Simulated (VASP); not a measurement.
# GW on CaSe: a test of the settings, part 2 of 2

Aim: test the GW correction to the gap of CaSe. The starting structure is a computed structure from the Materials Project. Cell and atoms stay as given.

VASP 6.6.1.

Results so far: G0W0 (response cutoff 100 eV, 4×4×4 mesh) 3.59 eV; G0W0 (response cutoff 160 eV, 4×4×4 mesh) 3.73 eV; G0W0 (response cutoff 240 eV, 4×4×4 mesh) 3.80 eV.

### Step 5. GW0 with iterated eigenvalues (response cutoff 160 eV, 4×4×4 mesh)

Level of this step: evGW0 on LDA; plane waves and PAW (Se_GW, Ca_sv_GW) (VASP).

It reads the orbitals and their derivatives (WAVECAR and WAVEDER) of a run with the empty bands, which follows a ground-state run; neither is shown.

Input file INCAR:

```
SYSTEM = CaSe
PREC = Accurate
ENCUT = 300
ISMEAR = 0
SIGMA = 0.01
LREAL = .FALSE.
GGA = CA
NBANDS = 244
ALGO = EVGW0
NELMGW = 4
ENCUTGW = 160
NOMEGA = 40
PRECFOCK = Fast
NBANDSGW = 16
LWAVE = .FALSE.
LCHARG = .FALSE.
```

Input file POSCAR:

```
CaSe
1.0
    0.0000000000      2.9702381052      2.9702381052
    2.9702381052      0.0000000000      2.9702381052
    2.9702381052      2.9702381052      0.0000000000
Se Ca
1 1
Direct
    0.5000000000      0.5000000000      0.5000000000
    0.0000000000      0.0000000000      0.0000000000
```

Input file KPOINTS:

```
Automatic mesh
0
Gamma
4 4 4
0 0 0
```

Potentials, in the order of the species: Se_GW and Ca_sv_GW (LDA family, release 64).

Run with:

```console
mpirun -np 4 vasp_std
```

The log of the run:

```text
[banner, memory and clock lines left out]
running    4 mpi-ranks, on    1 nodes
[...]
[... a notice as in an earlier step ...]

 LDA part: xc-table for (Slater(with rela. corr.)+CA(PZ))
 , standard interpolation
 found WAVECAR, reading the header
 POSCAR, INCAR and KPOINTS ok, starting setup
[...]
reading WAVECAR
 the WAVECAR file was read successfully
 initial charge from wavefunction
 available memory per node:     67.20 GB, setting MAXMEM to     68816

 The Fermi energy was updated, please check that it is located mid-gap
 values below the HOMO (VB) or above the LUMO (CB) will cause erroneous energies
 E-fermi :   4.3824

 calculate exact exchange contribution
 the WAVEDER file was read successfully
energies w=
    0.000    0.000    0.785    0.000    1.566    0.000    2.338    0.000
    3.097    0.000    3.841    0.000    4.569    0.000    5.280    0.000
    5.976    0.000    6.658    0.000    7.327    0.000    7.988    0.000
[...]
total number of BLAS operations        650.28 Gflops
NQ=   4    0.2500    0.2500    0.0000,
|.........|.........|.........|.........|.........|.........|.........|.........
 performed       1863000 updates of chi_q(r,r)
 total number of BLAS operations        882.69 Gflops
NQ=   5    0.5000    0.2500    0.0000,
|.........|.........|.........|.........|.........|.........|.........|.........
 performed       2573000 updates of chi_q(r,r)
 total number of BLAS operations       1204.49 Gflops
NQ=   6   -0.2500    0.2500    0.0000,
|.........|.........|.........|.........|.........|.........|.........|.........
 performed       3205000 updates of chi_q(r,r)
 total number of BLAS operations       1515.48 Gflops
NQ=   7    0.5000    0.5000    0.0000,
|.........|.........|.........|.........|.........|.........|.........|.........
 performed       3618000 updates of chi_q(r,r)
 total number of BLAS operations       1690.45 Gflops
NQ=   8   -0.2500    0.5000    0.2500,
|.........|.........|.........|.........|.........|.........|.........|.........
 performed       4156000 updates of chi_q(r,r)
 total number of BLAS operations       1963.96 Gflops
 resolving degeneracies of screened two electron integrals

 calculate QP shifts <psi_nk| G(iteration)W_0 |psi_nk>: iteration 4
 entering main loop
```

Wall time 85 s (4 MPI ranks of Intel Xeon 6975P-C (Granite Rapids), shared host); peak memory 0.98 GiB; 5.6 min of CPU time.

From OUTCAR (step 5):

```text
 QP shifts <psi_nk| G(iteration)W_0 |psi_nk>: iteration 2
 k-point   1 :       0.0000    0.0000    0.0000
  band No. old QP-enery  QP-energies   sigma(KS)   T+V_ion+V_H  V^pw_x(r,r')   Z            occupation Imag(sigma)
    ...
      5      -9.2276      -9.4662     -13.8643       4.2942     -19.7596       0.6965       2.0000       1.4775
      6       2.6055       2.4782     -13.2693      15.7096     -14.6722       0.7706       2.0000       0.2205
      7       2.6055       2.4782     -13.2693      15.7096     -14.6722       0.7706       2.0000       0.2205
      8       2.6055       2.4782     -13.2693      15.7096     -14.6722       0.7706       2.0000       0.2205
      9       7.1637       7.2994      -8.6000      15.9333      -4.7635       0.8004       0.0000      -0.1941
     10       8.4451       8.7207     -10.2734      19.0771      -5.6992       0.7686       0.0000      -0.2682
     11       8.4451       8.7207     -10.2734      19.0771      -5.6992       0.7686       0.0000      -0.2682
     12       8.4451       8.7207     -10.2734      19.0771      -5.6992       0.7686       0.0000      -0.2682
    ...

 QP shifts <psi_nk| G(iteration)W_0 |psi_nk>: iteration 3
 k-point   1 :       0.0000    0.0000    0.0000
  band No. old QP-enery  QP-energies   sigma(KS)   T+V_ion+V_H  V^pw_x(r,r')   Z            occupation Imag(sigma)
    ...
      5      -9.4662      -9.5266     -13.8472       4.2942     -19.7596       0.6961       2.0000       1.4903
      6       2.4782       2.4570     -13.2588      15.7096     -14.6722       0.7712       2.0000       0.2214
      7       2.4782       2.4570     -13.2588      15.7096     -14.6722       0.7712       2.0000       0.2214
      8       2.4782       2.4570     -13.2588      15.7096     -14.6722       0.7712       2.0000       0.2214
      9       7.2994       7.3247      -8.6024      15.9333      -4.7635       0.8014       0.0000      -0.1939
     10       8.7207       8.7714     -10.2905      19.0771      -5.6992       0.7702       0.0000      -0.2719
     11       8.7207       8.7714     -10.2905      19.0771      -5.6992       0.7702       0.0000      -0.2719
     12       8.7207       8.7714     -10.2905      19.0771      -5.6992       0.7702       0.0000      -0.2719
    ...

 QP shifts <psi_nk| G(iteration)W_0 |psi_nk>: iteration 4
 k-point   1 :       0.0000    0.0000    0.0000
  band No. old QP-enery  QP-energies   sigma(KS)   T+V_ion+V_H  V^pw_x(r,r')   Z            occupation Imag(sigma)
    ...
      5      -9.5266      -9.5413     -13.8419       4.2942     -19.7596       0.6957       2.0000       1.4949
      6       2.4570       2.4533     -13.2573      15.7096     -14.6722       0.7714       2.0000       0.2215
      7       2.4570       2.4533     -13.2573      15.7096     -14.6722       0.7714       2.0000       0.2215
      8       2.4570       2.4533     -13.2573      15.7096     -14.6722       0.7714       2.0000       0.2215
      9       7.3247       7.3293      -8.6029      15.9333      -4.7635       0.8018       0.0000      -0.1938
     10       8.7714       8.7804     -10.2939      19.0771      -5.6992       0.7701       0.0000      -0.2728
     11       8.7714       8.7804     -10.2939      19.0771      -5.6992       0.7701       0.0000      -0.2728
     12       8.7714       8.7804     -10.2939      19.0771      -5.6992       0.7701       0.0000      -0.2728
    ...

[... 3 parts as in an earlier step ...]

[... 1 further part left out ...]
[key lines of the parts left out:]
E-fermi :   4.3824
```

GW0 with iterated eigenvalues (response cutoff 160 eV, 4×4×4 mesh): the quasiparticle gap on this mesh is 4.118 eV, +2.229 eV from the LDA gap on the same points, with 244 bands.

### Step 6. The runs compared

```tsv
run	LDA gap on the mesh (eV)	GW gap (eV)	correction (eV)	bands
G0W0 (response cutoff 100 eV, 4×4×4 mesh)	1.889	3.592	1.703	120
G0W0 (response cutoff 160 eV, 4×4×4 mesh)	1.889	3.731	1.842	244
G0W0 (response cutoff 240 eV, 4×4×4 mesh)	1.889	3.801	1.912	444
GW0 with iterated eigenvalues (response cutoff 160 eV, 4×4×4 mesh)	1.889	4.118	2.229	244
```

### Step 7. Results

| Quantity | Value |
| --- | --- |
| gap, G0W0 (response cutoff 100 eV, 4×4×4 mesh) | 3.592 eV |
| gap, G0W0 (response cutoff 160 eV, 4×4×4 mesh) | 3.731 eV |
| gap, G0W0 (response cutoff 240 eV, 4×4×4 mesh) | 3.801 eV |
| gap, GW0 with iterated eigenvalues (response cutoff 160 eV, 4×4×4 mesh) | 4.118 eV |

In words: The correction to the LDA gap of CaSe is +1.703 eV at a response cutoff of 100 eV, +1.842 eV at a response cutoff of 160 eV, +1.912 eV at a response cutoff of 240 eV. The number of bands rises with the cutoff. The quasiparticle gap is indirect in all runs, and the LDA gap on the same mesh may lie between other points, in which case the correction mixes two transitions. Iterating the eigenvalues in G raises the gap by +0.387 eV. From a response cutoff of 160 to 240 eV the correction still moves by +0.070 eV, so cutoff and bands aren't shown to be converged. The LDA gap along the bands, from another run on this structure, is 1.893 eV. On the 4×4×4 mesh it is 1.889 eV, so this mesh comes close to the edges. Further runs on this material are not shown.

### Rerun on a finer frequency grid

The frequency grid of the run of step 5 drew no warning, which doesn't mean that it is fine enough. NOMEGA = 40 has to cover frequencies up to 284 eV, and near 10 eV its points are 0.66 eV apart. Unless CSHIFT is set, fewer frequencies also mean a wider broadening of the response, and a wide broadening shifts the quasiparticle levels.

The rerun takes more frequencies, sets the end of the grid's dense part (OMEGAMAX), and fixes CSHIFT so that grid and broadening can be tested one at a time. After a fresh ground state and empty bands, the GW step runs with these changes:

```diff
-NOMEGA = 40
+NOMEGA = 384
+KPAR = 2
+MAXMEM = 1400
+OMEGAMAX = 30
+CSHIFT = 0.2
```

MAXMEM only caps each rank's memory and KPAR shares the k points among the ranks. Started by `mpirun -np 8 vasp_std`, it gives these band edges in OUTCAR:

```text
 k-point   1 :       0.0000    0.0000    0.0000
  band No. old QP-enery  QP-energies   sigma(KS)   T+V_ion+V_H  V^pw_x(r,r')   Z            occupation Imag(sigma)
    ...
      8       2.5187       2.5151     -13.1956      15.7096     -14.6722       0.7674       2.0000       0.0322
    ...
 k-point   7 :       0.5000    0.5000    0.0000
  band No. old QP-enery  QP-energies   sigma(KS)   T+V_ion+V_H  V^pw_x(r,r')   Z            occupation Imag(sigma)
    ...
      9       6.4858       6.4921      -9.0194      15.5132      -5.0652       0.7920       0.0000      -0.0454
```

One finer run alone wouldn't show convergence, so it is part of a series:

| run | NOMEGA | OMEGAMAX (eV) | CSHIFT (eV) | spacing near 10 eV (eV) | gap (eV) | wall time |
| --- | --- | --- | --- | --- | --- | --- |
| first run | 40 | default | default | 0.66 | 4.118 | 85 s |
| the same again | 40 | default | default | 0.66 | 4.118 | 2 min |
| test | 192 | 30 | 0.4 | 0.30 | 3.998 | 2.7 min |
| test | 192 | 30 | 0.2 | 0.30 | 3.978 | 2.7 min |
| rerun | 384 | 30 | 0.2 | 0.15 | 3.977 | 4 min |

Doubling the grid from 192 to 384 points moves the gap by 1 meV. Halving the broadening from 0.4 to 0.2 eV moves it by 20 meV. That leaves about 0.02 eV of doubt from the frequency integration. The first run was on 4 MPI ranks of Intel Xeon 6975P-C (Granite Rapids), shared host. The new runs used another build of VASP 6.6.1, on 8 MPI ranks of AMD EPYC (Zen 3) in a virtual machine, shared host.

Each of these GW runs was repeated in this way:

| run | first gap (eV) | rerun (eV) | change (eV) | direct gap (eV) | NOMEGA | last doubling (eV) | wall time, on various hosts |
| --- | --- | --- | --- | --- | --- | --- | --- |
| G0W0 on LDA, 120 bands, ENCUTGW 100 eV | 3.592 | 3.479 | -0.113 | 4.445 → 4.334 | 40 → 384 | -0.002 | 9.2 s (4 ranks) → 30 s (4 ranks) |
| G0W0 on LDA, 244 bands, ENCUTGW 160 eV | 3.731 | 3.614 | -0.117 | 4.558 → 4.442 | 40 → 384 | -0.002 | 27 s (4 ranks) → 69 s (8 ranks) |
| evGW0 on LDA, 244 bands, ENCUTGW 160 eV (step 5) | 4.118 | 3.977 | -0.141 | 4.876 → 4.739 | 40 → 384 | -0.001 | 85 s (4 ranks) → 4 min (8 ranks) |
| G0W0 on LDA, 444 bands, ENCUTGW 240 eV | 3.801 | 3.680 | -0.122 | 4.595 → 4.476 | 40 → 384 | -0.003 | 77 s (4 ranks) → 5.2 min (12 ranks) |

The coarse grids put every gap too high, by 0.11 to 0.14 eV. The reruns' values replace them. Differences between these gaps change by up to 0.028 eV. Any other number above that rests on the quasiparticle levels is still that of the coarse grid. The reruns keep the bands, response cutoff and k mesh of the first, so they say nothing about convergence in those.

[Lines on the potential files, build, host, timing and source positions are cut from VASP's logs without a mark.]

[Logs are printed without paths, hosts, clocks, repeated set-up lines and the standing remarks that a program may print on its own settings, such as how far it seeks lower states.]

[Hosts, paths, dates, database ids (printed as entryN), source tags and the programs' standing remarks are cut or masked in the printed files.]
